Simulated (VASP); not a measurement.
# Si5Ge (P-3m1) in VASP: a series of runs, part 2 of 2

VASP 6.6.1. Earlier steps stand in the parts before.

**3. Single point, PBE**

This run uses another cell than the first one, of 15.96 Å³/atom, 1.005 times its volume.

Contents of INCAR:

```
PREC = Accurate
ENCUT = 520
EDIFF = 1E-7
ISMEAR = 0
SIGMA = 0.1
LREAL = False
LASPH = True
NELM = 80
ALGO = Normal
ISIF = 2
LWAVE = False
LCHARG = True
GGA = PE
LELF = True
LVHAR = True
NBANDS = 26
```

Contents of KPOINTS:

```
Automatic mesh
0
Gamma
  6 6 2
```

Contents of POSCAR:

```
Si5Ge
1.0
    2.8592084173      0.0000000029      0.0000000000
   -1.4296042112      2.4761471226      0.0000000000
    0.0000000000      0.0000000000     13.5244638180
Si Ge
5 1
Direct
    0.6666666667      0.3333333333      0.6520568451
    0.3333333333      0.6666666667      0.7980151936
    0.6666666667      0.3333333333      0.2019848064
    0.3333333333      0.6666666667      0.3479431549
    0.0000000000      0.0000000000      0.5000000000
    0.0000000000      0.0000000000      0.0000000000
```

Potentials or basis: VASP PAW PBE potentials, release 64 (Si, Ge_d).

On the command line:

```sh
$ cat potpaw_PBE.64/Si/POTCAR potpaw_PBE.64/Ge_d/POTCAR > POTCAR
$ mpirun -np 1 vasp_std > vasp.out
```

OUTCAR:

```text
PREC = Accurate
   ENCUT = 520
   EDIFF = 1E-7
   ISMEAR = 0
   LREAL = False
   LASPH = True
   NELM = 80
   ISIF = 2
   GGA = PE

 ion  position               nearest neighbor table
   1  0.667  0.333  0.652-   2 2.57   2 2.57   2 2.57   5 2.64   5 2.64   5 2.64
   2  0.333  0.667  0.798-   1 2.57   1 2.57   1 2.57
   3  0.667  0.333  0.202-   4 2.57   4 2.57   4 2.57
   4  0.333  0.667  0.348-   3 2.57   3 2.57   3 2.57   5 2.64   5 2.64   5 2.64
   5  0.000  0.000  0.500-   1 2.64   4 2.64   4 2.64   1 2.64   1 2.64   4 2.64
   6  0.000  0.000  0.000-

  LATTYP: Found a hexagonal cell.
 ALAT       =     2.8592084173
 C/A-ratio  =     4.7301426983

  Lattice vectors:

 A1 = (   2.8592084173,   0.0000000029,   0.0000000000)
 A2 = (  -1.4296042112,   2.4761471226,   0.0000000000)
 A3 = (   0.0000000000,   0.0000000000,  13.5244638180)

Analysis of symmetry for initial positions (statically):
=====================================================================
 Subroutine PRICEL returns:
 Original cell was already a primitive cell.

 Routine SETGRP: Setting up the symmetry group for a
 hexagonal supercell.

 Subroutine GETGRP returns: Found 12 space group operations
 (whereof 12 operations were pure point group operations)
 out of a pool of 24 trial point group operations.

The static configuration has the point symmetry D_3d.

Analysis of symmetry for dynamics (positions and initial velocities):
=====================================================================
 Subroutine PRICEL returns:
 Original cell was already a primitive cell.

 Routine SETGRP: Setting up the symmetry group for a
 hexagonal supercell.

 Subroutine GETGRP returns: Found 12 space group operations
 (whereof 12 operations were pure point group operations)
 out of a pool of 24 trial point group operations.

The dynamic configuration has the point symmetry D_3d.

 Subroutine INISYM returns: Found 12 space group operations
 (whereof 12 operations are pure point group operations),
 and found     1 'primitive' translations

----------------------------------------------------------------------------------------

                                     Primitive cell

  volume of cell :      95.7508

  direct lattice vectors                    reciprocal lattice vectors
     2.859208417  0.000000003  0.000000000     0.349747151  0.201926613  0.000000000
    -1.429604211  2.476147123  0.000000000    -0.000000000  0.403853224  0.000000000
     0.000000000  0.000000000 13.524463818     0.000000000  0.000000000  0.073940085

  length of vectors
     2.859208417  2.859208417 13.524463818     0.403853224  0.403853224  0.073940085

  position of ions in fractional coordinates (direct lattice)
     0.666666667  0.333333333  0.652056845
     0.333333333  0.666666667  0.798015194
     0.666666667  0.333333333  0.201984806
     0.333333333  0.666666667  0.347943155
     0.000000000  0.000000000  0.500000000
     0.000000000  0.000000000  0.000000000

  ion indices of the primitive-cell ions
[... 36 lines left out ...]
  0.000000  0.000000  0.000000      1.000000
  0.166667  0.000000  0.000000      6.000000
  0.333333  0.000000  0.000000      6.000000
  0.500000  0.000000  0.000000      3.000000
  0.166667  0.166667  0.000000      6.000000
  0.333333  0.166667  0.000000     12.000000
  0.333333  0.333333  0.000000      2.000000
  0.000000  0.000000  0.500000      1.000000
  0.166667  0.000000  0.500000      6.000000
  0.333333  0.000000  0.500000      6.000000
  0.500000  0.000000  0.500000      3.000000
  0.166667  0.166667  0.500000      6.000000
  0.333333  0.166667  0.500000     12.000000
  0.333333  0.333333  0.500000      2.000000
   k-points           NKPTS =     14   k-points in BZ     NKDIM =     14   number of bands    NBANDS=     26
   number of dos      NEDOS =    301   number of ions     NIONS =      6
   total plane-waves  NPLWV =  62208
   dimension x,y,z NGX =    24 NGY =   24 NGZ =  108
   dimension x,y,z NGXF=    48 NGYF=   48 NGZF=  216
   ions per type =               5   1
   NGX,Y,Z   is equivalent  to a cutoff of  13.95, 13.95, 13.28 a.u.
   NGXF,Y,Z  is equivalent  to a cutoff of  27.91, 27.91, 26.55 a.u.
 SYSTEM =  unknown system
   PREC   = accura    normal or accurate (medium, high low for compatibility)
   ISTART =      0    job   : 0-new  1-cont  2-samecut
   ICHARG =      2    charge: 1-file 2-atom 10-const
   ISPIN  =      1    spin polarized calculation?
   LNONCOLLINEAR =      F non collinear calculations
   LSORBIT =      F    spin-orbit coupling
   LASPH  =      T    aspherical Exc in radial PAW
   ENCUT  =  520.0 eV  38.22 Ry    6.18 a.u.   5.32  5.32 25.15*2*pi/ulx,y,z
   NELM   =     80;   NELMIN=  2; NELMDL= -5     # of ELM steps
   EDIFF  = 0.1E-06   stopping-criterion for ELM
   LREAL  =      F    real-space projection
   EDIFFG = 0.1E-05   stopping-criterion for IOM
   NSW    =      0    number of steps for IOM
   IBRION =     -1    ionic relax: 0-MD 1-quasi-New 2-CG
   NFREE  =      0    steps in history (QN), initial steepest desc. (CG)
   ISIF   =      2    stress and relaxation
   ISYM   =      2    0-nonsym 1-usesym 2-fastsym
   POTIM  = 0.5000    time-step for ionic-motion
   TEBEG  =    0.0;   TEEND  =   0.0 temperature during run
   PSTRESS=    0.0 pullay stress
   NELECT =      34.0000    total number of electrons
   NUPDOWN=      -1.0000    fix difference up-down
   EMIN   =  10.00;   EMAX   =-10.00  energy-range for DOS
   EFERMI =   0.00;   METHOD = LEGACY
   ISMEAR =     0;   SIGMA  =   0.10  broadening in eV -4-tet -1-fermi 0-gaus
   EFERMI_NEDOS =   21; number of points for ismear=-14 and -15
   IALGO  =     38    algorithm
   IMIX   =      4    mixing-type and parameters
     AMIX     =   0.40;   BMIX     =  1.00
     AMIX_MAG =   1.60;   BMIX_MAG =  1.00
  volume/ion in A,a.u.               =      15.96       107.69
  Fermi-wavevector in a.u.,A,eV,Ry     =   1.159276  2.190715 18.285169  1.343922
  Thomas-Fermi vector in A             =   2.295871
   LORBIT       =      0    0 simple, 1 ext, 2 COOP (PROOUT), +10 PAW based schemes
   GGA     = PE    functional components
   LHFCALC =     F    Hartree Fock is set to
   AEXX    =    0.0000 exact exchange contribution
   IVDW    =     0    specifies the selected vdW correction
   LEPSILON=     F    determine dielectric tensor
   LRPA    =     F    only Hartree local field effects (RPA)
 non-spin polarized calculation
 Gauss-broadening in eV      SIGMA  =   0.10
  energy-cutoff  :      520.00
  volume of cell :       95.75
 maximum number of plane-waves:      2607
 NGX is ok and might be reduce to    24
   NGX = 11   NGY = 11   NGZ = 51

 number of electron      33.9999998 magnetization

 Free energy of the ion-electron system (eV)
  ---------------------------------------------------
  ext. energy  EPLUGINS =         0.00000000
  ---------------------------------------------------
  free energy    TOTEN  =       -28.39586600 eV

  energy without entropy =      -28.38306295  energy(sigma->0) =      -28.38946448

 E-fermi :   8.7652     XC(G=0): -10.9752

 val. band max:        8.7277742911   @ k =   0.5000   0.0000   0.0000
 cond. band min:       8.8357093999   @ k =   0.3333   0.0000   0.0000
 fundamental gap:      0.1079351088
 Fermi energy:         8.7652493385

 k-point     1 :       0.0000    0.0000    0.0000
  band No.  band energies     occupation
      1     -16.1306      2.00000
      2     -16.0981      2.00000
      3     -16.0981      2.00000
      4     -16.0304      2.00000
      5     -16.0304      2.00000
      6      -5.3734      2.00000
[... 395 lines left out ...]
     25      11.7903      0.00000
     26      12.1753      0.00000

------------------------ aborting loop because EDIFF is reached ----------------------------------------

  FORCE on cell =-STRESS in cart. coord.  units (eV):
  Direction    XX          YY          ZZ          XY          YZ          ZX
  --------------------------------------------------------------------------------------
  -------------------------------------------------------------------------------------
  Total       -0.0809870     -0.0809870     -0.1073797      0.0000000      0.0000000     -0.0000000
  in kB       -1.3551383     -1.3551383     -1.7967620      0.0000000      0.0000000     -0.0000000
  external PRESSURE =      -1.5023462 kB  Pullay stress =       0.0000000 kB

 VOLUME and BASIS-vectors are now :
 -----------------------------------------------------------------------------
  energy-cutoff  :      520.00
  volume of cell :       95.75
      direct lattice vectors                 reciprocal lattice vectors
     2.859208417  0.000000003  0.000000000     0.349747151  0.201926613  0.000000000
    -1.429604211  2.476147123  0.000000000    -0.000000000  0.403853224  0.000000000
     0.000000000  0.000000000 13.524463818     0.000000000  0.000000000  0.073940085

 POSITION                                       TOTAL-FORCE (eV/Angst)
 -----------------------------------------------------------------------------------
      1.42960      0.82538      8.81872         0.000000     -0.000000     -0.004872
     -0.00000      1.65076     10.79273         0.000000     -0.000000     -0.013174
      1.42960      0.82538      2.73174        -0.000000      0.000000      0.013174
     -0.00000      1.65076      4.70574        -0.000000      0.000000      0.004872
      0.00000      0.00000      6.76223        -0.000000     -0.000000      0.000000
      0.00000      0.00000      0.00000        -0.000000     -0.000000      0.000000
 -----------------------------------------------------------------------------------
    total drift:                               -0.000000      0.000000     -0.000000

  FREE ENERGIE OF THE ION-ELECTRON SYSTEM (eV)
  ---------------------------------------------------
  free  energy   TOTEN  =       -28.3958660034 eV

  energy  without entropy=      -28.3830629533  energy(sigma->0) =      -28.38946448
```

OSZICAR:

```text
N       E                     dE             d eps       ncg     rms          rms(c)
DAV:   1     0.184860283213E+03    0.18486E+03   -0.14461E+04   922   0.199E+03
DAV:   2    -0.204512353935E+01   -0.18691E+03   -0.17625E+03   778   0.527E+02
DAV:   3    -0.277824608531E+02   -0.25737E+02   -0.25057E+02   916   0.103E+02
DAV:   4    -0.287529103477E+02   -0.97045E+00   -0.95802E+00   912   0.201E+01
DAV:   5    -0.287733205950E+02   -0.20410E-01   -0.20391E-01  1004   0.324E+00    0.617E+00
DAV:   6    -0.285747482757E+02    0.19857E+00   -0.24257E+00   974   0.753E+00    0.361E+00
DAV:   7    -0.284522172896E+02    0.12253E+00   -0.10232E+00  1062   0.492E+00    0.256E+00
DAV:   8    -0.283966399152E+02    0.55577E-01   -0.18664E-01   956   0.220E+00    0.518E-01
DAV:   9    -0.283960394790E+02    0.60044E-03   -0.36872E-02   850   0.883E-01    0.380E-01
DAV:  10    -0.283960627691E+02   -0.23290E-04   -0.19388E-03   938   0.205E-01    0.359E-01
DAV:  11    -0.283961750973E+02   -0.11233E-03   -0.87788E-05   880   0.520E-02    0.457E-01
DAV:  12    -0.283958776871E+02    0.29741E-03   -0.87460E-04   898   0.166E-01    0.835E-02
DAV:  13    -0.283958729554E+02    0.47317E-05   -0.11244E-04   850   0.470E-02    0.574E-02
DAV:  14    -0.283958710050E+02    0.19504E-05   -0.51993E-06   924   0.124E-02    0.472E-02
DAV:  15    -0.283958668488E+02    0.41562E-05   -0.43179E-06   848   0.104E-02    0.256E-02
DAV:  16    -0.283958660822E+02    0.76661E-06   -0.17628E-06   958   0.561E-03    0.121E-02
DAV:  17    -0.283958660034E+02    0.78768E-07   -0.13723E-07   556   0.208E-03
   1 F= -.28395866E+02 E0= -.28389464E+02  d E =-.128031E-01
```

Run time: 45 s. Hardware: 1 thread of Intel Xeon 6975P-C (Granite Rapids), shared host; peak memory 0.24 GiB.

Results:

| Quantity | Value |
| --- | --- |
| Free energy | -28.3959 eV |
| Pressure | -0.2 GPa |
| Largest force | 0.013 eV/Å |
| Band gap on the k mesh | zero (band 17 reaches 15.34 eV, above the bottom of band 18 at 6.33 eV) |

Forces on the atoms (eV/Å):
```
Si   0.000  0.000 -0.005
Si   0.000  0.000 -0.013
Si   0.000  0.000  0.013
Si   0.000  0.000  0.005
Si   0.000  0.000  0.000
Ge   0.000  0.000  0.000
```

Levels at points of the mesh, in eV from the Fermi level:
```
           k point  band 12  band 13  band 14  band 15  band 16  band 17  band 18  band 19  band 20  band 21
(0.00, 0.00, 0.00)    -5.86    -1.00    -0.95     4.96     6.27     6.58     6.58     6.70     6.70     7.20
(0.50, 0.00, 0.00)    -5.41    -4.78    -4.16    -4.05    -1.14    -1.02    -0.26    -0.04     1.92     2.60
(0.00, 0.00, 0.50)    -4.31    -3.29     1.68     2.61     6.58     6.58     6.70     6.70     7.20     7.20
(0.50, 0.00, 0.50)    -5.94    -5.20    -3.67    -3.28    -2.08    -2.01     0.96     1.40     1.93     1.94
```

Caveat: the k points lie up to 0.42 Å⁻¹ apart.

**4. Relaxation of cell and atoms, PBE**

Contents of INCAR:

```
PREC = Accurate ; ENCUT = 600
EDIFF = 1E-6 ; ISMEAR = 0
SIGMA = 0.1 ; LREAL = F
LASPH = T ; NELM = 80
ALGO = Normal ; ISIF = 3
LWAVE = F ; LCHARG = F
GGA = PE ; IBRION = 2
NSW = 90 ; EDIFFG = -0.04
```

Contents of KPOINTS:

```
regular mesh
0
Gamma
  6 6 2
```

Contents of POSCAR:

```
Si5Ge
1.0
    2.8211855700      0.0000000000      0.0000000000
   -1.4105927900      2.4432183800      0.0000000000
    0.0000000000      0.0000000000     13.8209302600
Si Ge
5 1
Direct
    0.6666666700      0.3333333300      0.6666666700
    0.3333333300      0.6666666700      0.8333333300
    0.6666666700      0.3333333300      0.1666666700
    0.3333333300      0.6666666700      0.3333333300
    0.0000000000      0.0000000000      0.5000000000
    0.0000000000      0.0000000000      0.0000000000
```

On the command line:

```sh
$ cat potpaw_PBE.64/Si/POTCAR potpaw_PBE.64/Ge_d/POTCAR > POTCAR
$ mpirun -np 1 vasp_std > vasp.out
```

Run time: 12 min. Hardware: 1 thread of Intel Xeon 6975P-C (Granite Rapids), shared host; peak memory 0.27 GiB.

It converged, with:

```
Free energy                            : -28.5473 eV
Relaxed volume                         : 15.70 Å³/atom
Relaxed cell                           : a = 2.958 Å, b = 2.958 Å, c = 12.428 Å, α = 90.00°, β = 90.00°, γ = 120.00°
Space group after relaxing (to 0.05 Å) : P-3m1 (No. 164)
Energy gained by relaxing              : 126.1 meV/atom
Ionic steps                            : 26
Pressure after relaxing                : 0.2 GPa
Largest force after relaxing           : 0.012 eV/Å
```

Forces in eV/Å, atoms in the order of the input:
```
Si   0.000  0.000  0.011
Si   0.000  0.000  0.012
Si   0.000  0.000 -0.012
Si   0.000  0.000 -0.011
Si   0.000  0.000  0.000
Ge   0.000  0.000  0.000
```

Stress tensor (GPa, compression positive):
```
0.06 0.00 0.00
0.00 0.06 0.00
0.00 0.00 0.36
```

Step by step:
```
step  energy change (eV)  largest force (eV/Å)  pressure (GPa)  volume (Å³)
   1              0.0000                0.6591           -3.08        95.26
   2             -0.0905                0.6775           -0.14        91.11
   3             -0.1018                0.6322            1.57        89.33
   4             -0.1666                0.4973            1.67        89.33
   5             -0.3816                0.4384            3.35        89.30
   6             -0.2295                1.8138           10.44        89.12
   7             -0.4549                0.3274            4.76        89.27
   8             -0.5026                0.3226            3.99        90.42
   9             -0.5983                0.4152            2.28        93.18
  10             -0.5976                0.9955           -0.26        98.77
  11             -0.6397                0.6648            1.06        95.60
  12             -0.6427                0.7696            0.72        96.39
  13             -0.6804                0.5995           -0.14        97.03
  14             -0.7162                0.2378           -1.58        98.35
  15             -0.7167                0.1892           -1.79        98.53
  16             -0.7335                0.1495           -1.02        97.21
  17             -0.7402                0.1238            0.24        95.37
  18             -0.7405                0.1276            0.06        95.67
  19             -0.7420                0.0865           -0.03        95.65
  20             -0.7424                0.0815           -0.10        95.62
  21             -0.7436                0.0765           -0.09        95.54
  22             -0.7469                0.0623           -0.07        95.29
  23             -0.7522                0.0556            0.03        94.79
  24             -0.7550                0.0484            0.52        93.78
  25             -0.7555                0.0518            0.44        94.04
  26             -0.7565                0.0122            0.16        94.18
```

Final structure:
```
Si Ge
1.0
     2.95816    0.00000    0.00000
    -1.47908    2.56184    0.00000
     0.00000    0.00000   12.42767
Si Ge
5 1
Direct
  0.66667 0.33333 0.65783
  0.33333 0.66667 0.80893
  0.66667 0.33333 0.19107
  0.33333 0.66667 0.34217
  0.00000 0.00000 0.50000
  0.00000 0.00000 0.00000
```

Levels at points of the mesh, in eV from the Fermi level:
```tsv
k point	band 13	band 14	band 15	band 16	band 17	band 18	band 19	band 20	band 21
(0.00, 0.00, 0.00)	0.96	1.18	5.40	5.40	5.52	5.52	6.05	6.05	7.16
(0.50, 0.00, 0.00)	-4.75	-4.03	-3.92	-0.27	-0.22	0.24	0.50	1.10	1.87
(0.00, 0.00, 0.50)	-1.85	4.43	4.96	5.39	5.39	5.52	5.52	6.09	6.09
(0.50, 0.00, 0.50)	-5.47	-3.02	-2.60	-1.96	-1.85	1.13	1.74	2.10	2.38
```

Caveat: the k points lie up to 0.41 Å⁻¹ apart in the final cell; the bands computed are all filled at some k points, so no gap is given.

**5. Overview**

| task | cell | cutoff (eV) | gap on the mesh (eV) | pressure (GPa) | largest force (eV/Å) |
| --- | --- | --- | --- | --- | --- |
| single point | a = 2.821, b = 2.821, c = 13.821 Å, angles 90.0, 90.0, 120.0°, 6 atoms | 520 | none | -3.0 | 0.64 |
| single point | a = 2.859, b = 2.859, c = 13.524 Å, angles 90.0, 90.0, 120.0°, 6 atoms | 520 | none | -0.2 | 0.01 |
| relaxation of cell and atoms | relaxed from a = 2.821, b = 2.821, c = 13.821 Å, angles 90.0, 90.0, 120.0°, 6 atoms | 600 | - | 0.2 | 0.01 |

Alike in all rows: level PBE; potentials or basis VASP PAW PBE potentials, release 64 (Si, Ge_d); no spin polarisation; k mesh 6 × 6 × 2; smearing gaussian 0.1 eV.

Caveats: all runs use coarse meshes; the bands computed are all filled at some k points, so no gap is given (some runs).

Absolute energies hang on the potentials; compare differences alone.

The «fundamental gap» in VASP's log is the distance between the sampled levels on either side of the Fermi energy, which even a metal has on a finite mesh.

Checking the settings:

There is a warning in the output of one of the VASP runs behind these results (Si5Ge, PBE, 6×6×2 mesh):

```
Your highest band is occupied at some k-points! Unless you are
performing a calculation for an insulator or semiconductor, without
unoccupied bands, you have included TOO FEW BANDS!! Please increase
the parameter NBANDS in file INCAR to ensure that the highest band
is unoccupied at all k-points. It is always recommended to include
a few unoccupied bands to accelerate the convergence of
molecular-dynamics runs (even for insulators or semiconductors),
since the presence of unoccupied bands improves wavefunction
prediction and helps to suppress 'band-crossings'.
```

With 21 bands the highest one wasn't always empty. A run without an empty band can't tell whether further states should be occupied, and if they should, its results are off.

So the calculation was run again with this line in the INCAR, and nothing else changed:

```
NBANDS = 30
```

The warning no longer appears.

|  | first run | second run |
| --- | --- | --- |
| energy per atom, σ → 0 (eV) | -4.7568 | -4.7568 |
| relaxed volume per atom (Å³) | 15.70 | 15.70 |
| relaxed length of the first cell vector (Å) | 2.958 | 2.958 |
| relaxed length of the third cell vector (Å) | 12.428 | 12.432 |

Here the values hardly move, which could only be known by checking.

Both runs used VASP 6.6.1, the later one in a build with local bug fixes. The second took 15 min on one core of an Intel Xeon Platinum 8375C, on a shared host.
